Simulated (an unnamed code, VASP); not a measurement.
# Cross-check of MoS2 between VASP and the unnamed code, part 2 of 3

Wanted: the spread between two codes on one cell, functional and k mesh. The cell is taken from a series of runs on this material, whose earlier steps may have relaxed, scaled, displaced or heated it; both programs get it as it stands.

VASP 6.6.1 and the unnamed code.

So far: The starting structure; the unnamed code: zone-centre phonons, PBEsol, pair 1.

### 3. VASP: zone-centre phonons, PBEsol, pair 1

Level of this step: PBEsol, no spin polarisation; plane waves and PAW (Mo_sv, S) (VASP).

The same cell, functional and mesh now go to VASP, with its own data sets.

Lines of VASP's logs that name or quote its potential files are left out.

Input file INCAR:

```
SYSTEM = MoS2
PREC = Accurate
ENCUT = 500
EDIFF = 1E-08
NELM = 120
ISMEAR = 0
SIGMA = 0.01
LREAL = .FALSE.
ALGO = Normal
GGA = PS
NBANDS = 19
LASPH = .TRUE.
LORBIT = 11
LWAVE = .FALSE.
LCHARG = .FALSE.
ISIF = 2
LDIPOL = .TRUE.
IDIPOL = 3
DIPOL = 0.5 0.5 0.333
LVHAR = .TRUE.
IBRION = 8
GGA_COMPAT = .FALSE.
EFERMI = MIDGAP
NELMDL = -8
KPAR = 2
```

Input file POSCAR:

```
MoS2
1.0
    3.1406000642      0.0000000000      0.0000000000
   -1.5703000321      2.6382442555      0.0000000000
    0.0000000000      0.0000000000     30.0000000000
Mo S
1 2
Direct
    0.3319996360      0.6639992721      0.3333333333
    0.6673335153      0.3346670307      0.3858317814
    0.6673335153      0.3346670307      0.2808348852
```

Input file KPOINTS:

```
Automatic mesh
0
Gamma
12 12 1
0 0 0
```

The projector-augmented-wave data sets are Mo_sv and S (PBE family, release 64).

The run is started by

```console
> mpirun -np 2 vasp_std
```

Numbers of over 12 decimals in the logs are rounded to 6 here.

The log of the run:

```text
[banner, memory and clock lines left out]
running    2 mpi-ranks, on    1 nodes
 distrk:  each k-point on    1 cores,    2 groups
 distr:  one band on    1 cores,    1 groups

 POSCAR found type information on POSCAR MoS
 POSCAR found :  2 types and       3 ions
|                                                                             |
|               ----> ADVICE to this user running VASP <----                  |
|                                                                             |
|     You enforced a specific xc type in the INCAR file but a different       |
|     [... a line on the potential file left out ...]
|     I HOPE YOU KNOW WHAT YOU ARE DOING!                                     |
|                                                                             |

 LDA part: xc-table for (Slater+PW92), standard interpolation
 POSCAR, INCAR and KPOINTS ok, starting setup
 FFT: planning ... GRIDC
 FFT: planning ... GRID_SOFT
 FFT: planning ... GRID
 WAVECAR not read
 entering main loop
       N       E                     dE             d eps       ncg     rms          rms(c)
DAV:   1     0.150438962480E+03    0.15044E+03   -0.12786E+04  2322   0.100E+03
DAV:   2    -0.126673655330E+02   -0.16311E+03   -0.15885E+03  2353   0.219E+02
DAV:   3    -0.246455285592E+02   -0.11978E+02   -0.11928E+02  2211   0.560E+01
DAV:   4    -0.247917970156E+02   -0.14627E+00   -0.14598E+00  2154   0.689E+00
DAV:   5    -0.247949301204E+02   -0.31331E-02   -0.31327E-02  2192   0.962E-01
DAV:   6    -0.247950438181E+02   -0.11370E-03   -0.11370E-03  2182   0.164E-01
DAV:   7    -0.247950494148E+02   -0.55967E-05   -0.55966E-05  2241   0.321E-02
DAV:   8    -0.247950497239E+02   -0.30918E-06   -0.30913E-06  2209   0.695E-03    0.271E+01
DAV:   9    -0.237417955501E+02    0.10533E+01   -0.89955E+00  1749   0.193E+01    0.918E+00
DAV:  10    -0.236061927132E+02    0.13560E+00   -0.47853E+00  1787   0.126E+01    0.631E+00
DAV:  11    -0.233921023314E+02    0.21409E+00   -0.11493E+00  1809   0.663E+00    0.169E+00
DAV:  12    -0.233922821636E+02   -0.17983E-03   -0.42660E-02  1975   0.126E+00    0.976E-01
DAV:  13    -0.233875643441E+02    0.47178E-02   -0.23248E-02  1845   0.101E+00    0.118E-01
DAV:  14    -0.233872892892E+02    0.27505E-03   -0.87973E-04  1907   0.208E-01    0.634E-02
[...]
DAV:  23    -0.233879133441E+02   -0.94009E-05   -0.27804E-07  1774   0.159E-03    0.300E-04
DAV:  24    -0.233879182968E+02   -0.49527E-05   -0.12689E-07  1909   0.817E-04    0.321E-04
DAV:  25    -0.233879204562E+02   -0.21594E-05   -0.32391E-08  1846   0.444E-04    0.332E-04
DAV:  26    -0.233879214474E+02   -0.99111E-06   -0.11919E-08  1743   0.420E-04    0.996E-05
DAV:  27    -0.233879216987E+02   -0.25134E-06   -0.80473E-10  1548   0.125E-04    0.745E-05
DAV:  28    -0.233879217546E+02   -0.55883E-07    0.37681E-10  1242   0.663E-05    0.301E-05
DAV:  29    -0.233879217688E+02   -0.14250E-07    0.61862E-10  1147   0.291E-05    0.813E-06
DAV:  30    -0.233879217706E+02   -0.17544E-08    0.64582E-10  1039   0.176E-05
   1 F= -.23387922E+02 E0= -.23387922E+02  d E =0.000000E+00
 Linear response reoptimize wavefunctions to high precision
DAV:   1    -0.233879217718E+02   -0.12433E-08    0.66464E-10  1180   0.102E-05
DAV:   2    -0.233879217719E+02   -0.32742E-10    0.67306E-10  1129   0.353E-06
 Linear response DOF=           6
 Linear response progress:
  Degree of freedom:   1/  6
       N       E                     dE             d eps       ncg     rms          rms(c)
RMM:   1    -0.767394545389E+00   -0.76739E+00    0.36396E+00  3095   0.202E+01
RMM:   2    -0.563219920863E+00    0.20417E+00   -0.27265E-01  4234   0.349E+00    0.193E-01
RMM:   3    -0.562176146255E+00    0.10438E-02   -0.75106E-03  5320   0.530E-01    0.106E-01
RMM:   4    -0.560947723494E+00    0.12284E-02   -0.83377E-04  6118   0.180E-01    0.348E-02
RMM:   5    -0.560797220884E+00    0.15050E-03   -0.83463E-05  6362   0.525E-02    0.708E-03
RMM:   6    -0.560873430313E+00   -0.76209E-04   -0.11166E-05  5875   0.176E-02    0.192E-03
RMM:   7    -0.560902181889E+00   -0.28752E-04   -0.91002E-06  6204   0.701E-03    0.105E-03
[...]
RMM:  11    -0.555540837433E+00   -0.88227E-06   -0.13638E-06  3568   0.447E-04    0.229E-05
RMM:  12    -0.555541079462E+00   -0.24203E-06   -0.85615E-07  3797   0.258E-04    0.121E-05
RMM:  13    -0.555541278968E+00   -0.19951E-06   -0.36530E-07  3651   0.170E-04    0.486E-06
RMM:  14    -0.555541275509E+00    0.34591E-08   -0.22013E-07  3829   0.115E-04    0.522E-06
RMM:  15    -0.555541475399E+00   -0.19989E-06   -0.79217E-08  3367   0.982E-05    0.189E-06
RMM:  16    -0.555541440790E+00    0.34609E-07   -0.92096E-08  3493   0.734E-05    0.100E-06
RMM:  17    -0.555541475212E+00   -0.34422E-07   -0.22563E-08  3451   0.642E-05    0.950E-07
RMM:  18    -0.555541499349E+00   -0.24137E-07   -0.22990E-08  3351   0.586E-05    0.102E-06
RMM:  19    -0.555541490926E+00    0.84227E-08   -0.10500E-08  3087   0.545E-05    0.730E-07
 first order change of Fermi-energy   0.29176E+00
 force on displaced ion       1 direction 2 :  -0.000 -22.145   0.000
 Linear response progress:
  Degree of freedom:   3/  6
       N       E                     dE             d eps       ncg     rms          rms(c)
RMM:   1    -0.966386644316E+00   -0.96639E+00    0.38035E+00  2248   0.196E+01
[...]
RMM:  12    -0.734115579622E+00   -0.73164E-04   -0.57634E-06  2997   0.471E-03    0.111E-03
RMM:  13    -0.734121580423E+00   -0.60008E-05   -0.28377E-06  3196   0.203E-03    0.410E-04
RMM:  14    -0.734125474811E+00   -0.38944E-05   -0.25564E-06  3117   0.151E-03    0.380E-04
[...]
RMM:  24    -0.734098299292E+00   -0.11688E-06    0.30091E-07  2981   0.542E-05    0.236E-06
RMM:  25    -0.734098459800E+00   -0.16051E-06   -0.20995E-07  3023   0.544E-05    0.176E-06
RMM:  26    -0.734098498840E+00   -0.39040E-07    0.31957E-07  2984   0.524E-05    0.100E-06
RMM:  27    -0.734098511221E+00   -0.12382E-07   -0.20009E-07  2912   0.519E-05    0.264E-07
RMM:  28    -0.734098513642E+00   -0.24207E-08    0.33168E-07  2478   0.513E-05    0.262E-07
RMM:  29    -0.734098513599E+00    0.43219E-10   -0.19507E-07  2410   0.513E-05    0.145E-07
RMM:  30    -0.734098512623E+00    0.97536E-09    0.32112E-07  2407   0.513E-05    0.107E-07
RMM:  31    -0.734098511857E+00    0.76636E-09   -0.16725E-07  2338   0.513E-05    0.493E-08
 first order change of Fermi-energy   0.18900E+00
 force on displaced ion       1 direction 3 :   0.000  -0.002 -67.401
 Linear response progress:
  Degree of freedom:   4/  6
       N       E                     dE             d eps       ncg     rms          rms(c)
RMM:   1    -0.104427013936E+00   -0.10443E+00   -0.12782E-01  6955   0.177E+00
RMM:   2    -0.902127096719E-01    0.14214E-01   -0.11303E-02  4753   0.550E-01    0.125E-01
RMM:   3    -0.905677454988E-01   -0.35504E-03   -0.46176E-04  4854   0.123E-01    0.710E-02
RMM:   4    -0.908257217333E-01   -0.25798E-03   -0.68985E-05  4915   0.498E-02    0.139E-02
RMM:   5    -0.908070954343E-01    0.18626E-04   -0.34788E-06  5238   0.108E-02    0.581E-03
RMM:   6    -0.907855334082E-01    0.21562E-04   -0.57829E-07  5090   0.401E-03    0.188E-03
RMM:   7    -0.907953802602E-01   -0.98469E-05   -0.14028E-07  5028   0.141E-03    0.547E-04
RMM:   8    -0.907952799619E-01    0.10030E-06   -0.38283E-09  5272   0.379E-04    0.193E-04
RMM:   9    -0.907949225110E-01    0.35745E-06    0.30908E-08  5193   0.122E-04    0.883E-05
RMM:  10    -0.907943069674E-01    0.61554E-06   -0.10517E-08  4980   0.116E-04    0.128E-05
RMM:  11    -0.907944077727E-01   -0.10081E-06   -0.25492E-08  5551   0.599E-05    0.534E-06
RMM:  12    -0.907944492175E-01   -0.41445E-07   -0.10405E-08  5238   0.473E-05    0.181E-06
RMM:  13    -0.907944539096E-01   -0.46921E-08   -0.19389E-08  5381   0.447E-05    0.605E-07
 first order change of Fermi-energy  -0.26981E-03
 force on displaced ion       2 direction 1 : -10.178   0.002  -0.001
 Linear response progress:
  Degree of freedom:   5/  6
       N       E                     dE             d eps       ncg     rms          rms(c)
RMM:   1    -0.102596821639E+00   -0.10260E+00   -0.12407E-01  4005   0.177E+00
RMM:   2    -0.890031704843E-01    0.13594E-01   -0.11191E-02  2717   0.543E-01    0.124E-01
RMM:   3    -0.893511145702E-01   -0.34794E-03   -0.49086E-04  2794   0.122E-01    0.713E-02
[... 8 lines left out ...]
RMM:  12    -0.895760329999E-01   -0.12375E-06   -0.29531E-08  3064   0.532E-05    0.427E-06
RMM:  13    -0.895760457584E-01   -0.12759E-07    0.21747E-08  3099   0.424E-05    0.194E-06
RMM:  14    -0.895760393402E-01    0.64183E-08   -0.21000E-08  2708   0.382E-05    0.974E-07
 first order change of Fermi-energy  -0.14593E+00
 force on displaced ion       2 direction 2 :   0.000 -10.518  -0.455
 Linear response progress:
  Degree of freedom:   6/  6
       N       E                     dE             d eps       ncg     rms          rms(c)
RMM:   1    -0.219414272711E+00   -0.21941E+00   -0.30375E-01  4249   0.240E+00
RMM:   2    -0.156861481157E+00    0.62553E-01   -0.26946E-02  2807   0.830E-01    0.448E-01
RMM:   3    -0.152370517246E+00    0.44910E-02   -0.21682E-02  2849   0.499E-01    0.351E-01
[... 7 lines left out ...]
RMM:  11    -0.151116338148E+00   -0.19953E-04    0.34606E-08  2817   0.182E-03    0.724E-04
RMM:  12    -0.151137564727E+00   -0.21227E-04   -0.65897E-07  2918   0.194E-03    0.310E-04
RMM:  13    -0.151136869228E+00    0.69550E-06    0.30772E-07  2948   0.784E-04    0.179E-04
RMM:  14    -0.151140013983E+00   -0.31448E-05   -0.36991E-07  3000   0.814E-04    0.902E-05
[...]
RMM:  20    -0.151134399199E+00    0.58207E-07    0.76443E-08  2909   0.604E-05    0.169E-06
RMM:  21    -0.151134436381E+00   -0.37183E-07    0.15884E-07  2850   0.571E-05    0.108E-06
RMM:  22    -0.151134466133E+00   -0.29751E-07    0.80954E-08  2703   0.499E-05    0.117E-06
RMM:  23    -0.151134556821E+00   -0.90689E-07    0.93132E-08  2843   0.512E-05    0.664E-07
RMM:  24    -0.151134603068E+00   -0.46247E-07    0.14378E-07  2635   0.479E-05    0.556E-07
RMM:  25    -0.151134640016E+00   -0.36948E-07    0.82560E-08  2762   0.477E-05    0.460E-07
RMM:  26    -0.151134642692E+00   -0.26757E-08    0.19737E-07  2426   0.468E-05    0.122E-07
RMM:  27    -0.151134643161E+00   -0.46894E-09    0.20428E-07  2339   0.467E-05    0.960E-08
 first order change of Fermi-energy  -0.18713E+00
 force on displaced ion       2 direction 3 :   0.000  -0.462 -10.380
 Linear response finished
```

From OUTCAR (step 3):

```text
ion  position               nearest neighbor table
   1  0.332  0.664  0.333-   3 2.37   2 2.37   3 2.39   3 2.39   2 2.39   2 2.39
   2  0.667  0.335  0.386-   1 2.37   1 2.39   1 2.39
   3  0.667  0.335  0.281-   1 2.37   1 2.39   1 2.39

  LATTYP: Found a base centered orthorhombic cell.
 ALAT       =     3.1406000642
 B/A-ratio  =     1.6800892833
 C/A-ratio  =     9.5523146490

 Subroutine GETGRP returns: Found  4 space group operations
 (whereof  2 operations were pure point group operations)

The static configuration has the point symmetry C_1h.
 The point group associated with its full space group is C_2v.

 Found     43 irreducible k-points:

   k-points           NKPTS =     43   k-points in BZ     NKDIM =     43   number of bands    NBANDS=     19

   dimension x,y,z NGX =    24 NGY =   24 NGZ =  224
   dimension x,y,z NGXF=    48 NGYF=   48 NGZF=  448

   ENCUT  =  500.0 eV  36.75 Ry    6.06 a.u.   5.73  5.60 54.70*2*pi/ulx,y,z

   NELECT =      26.0000    total number of electrons

 k-points in reciprocal lattice and weights: Automatic mesh
   0.00000000  0.00000000  0.00000000       0.007
   0.08333333  0.00000000  0.00000000       0.028
   0.16666667  0.00000000  0.00000000       0.028
   0.25000000 -0.00000000  0.00000000       0.028
   0.33333333  0.00000000  0.00000000       0.028
   0.41666667  0.00000000  0.00000000       0.028
   0.50000000 -0.00000000  0.00000000       0.014
   0.00000000  0.08333333  0.00000000       0.014
   0.08333333  0.08333333  0.00000000       0.028
[...]
0.16666667  0.41666667  0.00000000       0.014
   0.00000000  0.50000000  0.00000000       0.007

 dipolmoment           0.000000      0.000000     -0.000000 electrons x Angstroem

 average (electrostatic) potential at core
       1 -84.3451       2 -94.4268       3 -94.4268

  Total        0.5517783      2.4164532     -0.0248637      0.0000000      0.0000000      0.0000000
  in kB        3.5565288     15.5754315     -0.1602609      0.0000000      0.0000000      0.0000000
  external PRESSURE =       6.3238998 kB  Pullay stress =       0.0000000 kB

  energy-cutoff  :      500.00
  volume of cell :      248.57
      direct lattice vectors                 reciprocal lattice vectors
     3.140600064  0.000000000  0.000000000     0.318410488  0.189519981  0.000000000
    -1.570300032  2.638244256  0.000000000     0.000000000  0.379039961  0.000000000
     0.000000000  0.000000000 30.000000000     0.000000000  0.000000000  0.033333333

 POSITION                                       TOTAL-FORCE (eV/Angst)
 -----------------------------------------------------------------------------------
     -0.00000      1.75179     10.00000         0.000000      0.000776      0.000000
      1.57030      0.88293     11.57495         0.000000     -0.000388     -0.000274
      1.57030      0.88293      8.42505         0.000000     -0.000388      0.000274
 -----------------------------------------------------------------------------------
    total drift:                                0.000000     -0.000058      0.000011

 Eigenvectors and eigenvalues of the dynamical matrix
 ----------------------------------------------------

   1 f  =   15.030366 THz    94.438576 2PiTHz  501.359048 cm-1    62.160572 meV
             X         Y         Z           dx          dy          dz
     -0.000000  1.751792 10.000000     0.000000    0.000000   -0.894374
      1.570300  0.882933 11.574953    -0.000000    0.021160    0.315594
      1.570300  0.882933  8.425047    -0.000000   -0.021160    0.315594

   2 f  =   12.304365 THz    77.310602 2PiTHz  410.429422 cm-1    50.886740 meV
             X         Y         Z           dx          dy          dz
     -0.000000  1.751792 10.000000    -0.000000    0.225841   -0.000000
      1.570300  0.882933 11.574953     0.000000   -0.195531   -0.660504
      1.570300  0.882933  8.425047     0.000000   -0.195531    0.660504

   3 f  =   11.800940 THz    74.147495 2PiTHz  393.637000 cm-1    48.804746 meV
             X         Y         Z           dx          dy          dz
     -0.000000  1.751792 10.000000    -0.000000   -0.591297   -0.000000
      1.570300  0.882933 11.574953     0.000000    0.511321   -0.252457
      1.570300  0.882933  8.425047     0.000000    0.511321    0.252457

   4 f  =   11.646670 THz    73.178185 2PiTHz  388.491090 cm-1    48.166735 meV
             X         Y         Z           dx          dy          dz
     -0.000000  1.751792 10.000000    -0.633249   -0.000000   -0.000000
      1.570300  0.882933 11.574953     0.547264   -0.000000    0.000000
      1.570300  0.882933  8.425047     0.547264   -0.000000   -0.000000

   5 f  =    8.708645 THz    54.718032 2PiTHz  290.489136 cm-1    36.016046 meV
             X         Y         Z           dx          dy          dz
     -0.000000  1.751792 10.000000    -0.000000    0.000000   -0.034307
      1.570300  0.882933 11.574953     0.000000   -0.706689   -0.001229
      1.570300  0.882933  8.425047    -0.000000    0.706689   -0.001229

   6 f  =    8.596122 THz    54.011026 2PiTHz  286.735757 cm-1    35.550687 meV
             X         Y         Z           dx          dy          dz
     -0.000000  1.751792 10.000000     0.000000   -0.000000   -0.000000
      1.570300  0.882933 11.574953    -0.707107   -0.000000    0.000000
      1.570300  0.882933  8.425047     0.707107    0.000000   -0.000000

   7 f/i=    0.002430 THz     0.015266 2PiTHz    0.081046 cm-1     0.010048 meV
             X         Y         Z           dx          dy          dz
     -0.000000  1.751792 10.000000    -0.000000    0.774186    0.000000
      1.570300  0.882933 11.574953    -0.000000    0.447569   -0.000140
      1.570300  0.882933  8.425047    -0.000000    0.447569    0.000140

   8 f/i=    0.004273 THz     0.026845 2PiTHz    0.142517 cm-1     0.017670 meV
             X         Y         Z           dx          dy          dz
     -0.000000  1.751792 10.000000     0.773948    0.000000   -0.000000
      1.570300  0.882933 11.574953     0.447775    0.000000   -0.000000
      1.570300  0.882933  8.425047     0.447775    0.000000    0.000000

   9 f/i=    6.762791 THz    42.491867 2PiTHz  225.582418 cm-1    27.968643 meV
             X         Y         Z           dx          dy          dz
     -0.000000  1.751792 10.000000    -0.000000    0.000000   -0.446003
      1.570300  0.882933 11.574953    -0.000000    0.011926   -0.632771
      1.570300  0.882933  8.425047    -0.000000   -0.011926   -0.632771

 ELASTIC MODULI CONTR FROM IONIC RELAXATION (kBar)
 Direction    XX          YY          ZZ          XY          YZ          ZX
 --------------------------------------------------------------------------------
 XX        -107.7708    -71.1280   -245.3274      0.0000      0.0000      0.0000
 YY         -71.1280   -100.5323   -231.9263     -0.0000     -0.0000     -0.0000
 ZZ        -245.3274   -231.9263   -649.9275     -0.0000     -0.0000     -0.0000
 XY           0.0000     -0.0000     -0.0000     -9.1628      0.0000     -0.0000
 YZ           0.0000     -0.0000     -0.0000      0.0000   -336.9847      0.0000
 ZX           0.0000     -0.0000     -0.0000     -0.0000      0.0000   -281.7471
 --------------------------------------------------------------------------------

 vacuum level on the upper side and lower side of the slab         2.719         2.719
```

This run has no spin polarisation, so a moment on Mo, if there is one, isn't seen. The gap is read on the k-mesh alone, so it is an upper bound where the band edges lie off the mesh. Energies printed during the response cycles are not total energies of the cell. The PAW data sets were made with PBE, which is usual practice but a small mismatch for other functionals.

### 4. Differences

Known differences besides the potentials themselves: fixed occupations in the unnamed code, narrow Gaussian smearing in VASP; the unnamed code cuts the interaction across the vacuum, VASP repeats the sheet with a dipole correction (LDIPOL); the cutoff is 420 eV in the unnamed code and 500 eV in VASP; the unnamed code makes its cores anew for this functional, VASP keeps those of its PBE data sets. Total energies have different zeros and are not compared.

Both answers:

```
                              quantity  unnamed   VASP  difference
frequency 1 of the sorted lists (cm⁻¹)     0.0  -225.6      +225.6
```

That frequency is where the two lists differ most. Here are all the zone-centre modes by rising frequency (cm⁻¹; imaginary ones negative). Three are rigid translations and should lie at zero:

| program | modes |
| --- | --- |
| unnamed code | 0.0, 0.0, 0.0, 287.2, 290.6, 388.7, 394.0, 410.8, 478.2 |
| VASP | -225.6, -0.1, -0.1, 286.7, 290.5, 388.5, 393.6, 410.4, 501.4 |

Not compared: the zone-centre modes one by one (VASP has an acoustic mode far from zero). Where the cell holds vacuum, a pressure given here is an average over it and none of the material.

### Correction: the dipole correction in a response run

The input of VASP's phonon run in step 3 combines linear response (IBRION = 8) with the dipole correction (LDIPOL). VASP doesn't warn of that, but in this version the combination can spoil the modes that move atoms along the normal. The modes show it: a free slab can be moved in any direction at no cost, so three of them must be zero, yet only two lie within 10 cm⁻¹ of zero.

The rerun leaves the dipole correction out. Changes to INCAR:

```diff
-LDIPOL = .TRUE.
-IDIPOL = 3
-DIPOL = 0.5 0.5 0.333
-LVHAR = .TRUE.
-KPAR = 2
+KPAR = 8
```

KPAR shares the k points among the ranks. The runs of the test:

| run | LDIPOL |
| --- | --- |
| first run | on |
| rerun | off |
| finite displacements | on |

The modes in cm⁻¹, with imaginary ones negative and each column sorted, so that a row need not be the same vibration throughout:

| no. | first run | rerun | finite displacements | unnamed code, unchanged |
| --- | --- | --- | --- | --- |
| 1 | -225.6 | -0.1 | -0.1 | 0.0 |
| 2 | -0.1 | -0.1 | 0.0 | 0.0 |
| 3 | -0.1 | 0.0 | 0.0 | 0.0 |
| 4 | 286.7 | 286.7 | 286.8 | 287.2 |
| 5 | 290.5 | 290.3 | 290.3 | 290.6 |
| 6 | 388.5 | 388.5 | 388.4 | 388.7 |
| 7 | 393.6 | 393.6 | 393.6 | 394.0 |
| 8 | 410.4 | 410.2 | 410.3 | 410.8 |
| 9 | 501.4 | 478.2 | 478.0 | 478.2 |

Finite displacements (IBRION = 6) are an independent check, and do work with the dipole correction. Row by row, the rerun and that check differ by at most 0.2 cm⁻¹. The first run was on 2 MPI ranks of Intel Xeon Platinum 8488C (Sapphire Rapids), shared host. The new runs used another build of VASP 6.6.1, on 8 MPI ranks of AMD EPYC (Zen 4) in a virtual machine, shared host.

Row by row, the first run and the rerun differ most at no. 1 (-225.6 against -0.1 cm⁻¹) and no. 9 (501.4 against 478.2 cm⁻¹). Row by row, the rerun and the unnamed code differ by at most 0.6 cm⁻¹. These values supersede the first ones. Other numbers and conclusions above still rest on the first settings, and may be off too.

(Continued in part 3 of 3.)

[Lines on the potential files, build, host, timing and source positions are cut from VASP's logs without a mark.]

[Logs are printed without paths, hosts, clocks, repeated set-up lines and the standing remarks that a program may print on its own settings, such as how far it seeks lower states.]

[Hosts, paths, dates, database ids (printed as entryN), source tags and the programs' standing remarks are cut or masked in the printed files.]

[VASP runs that did not converge can be left out without a line of their own.]
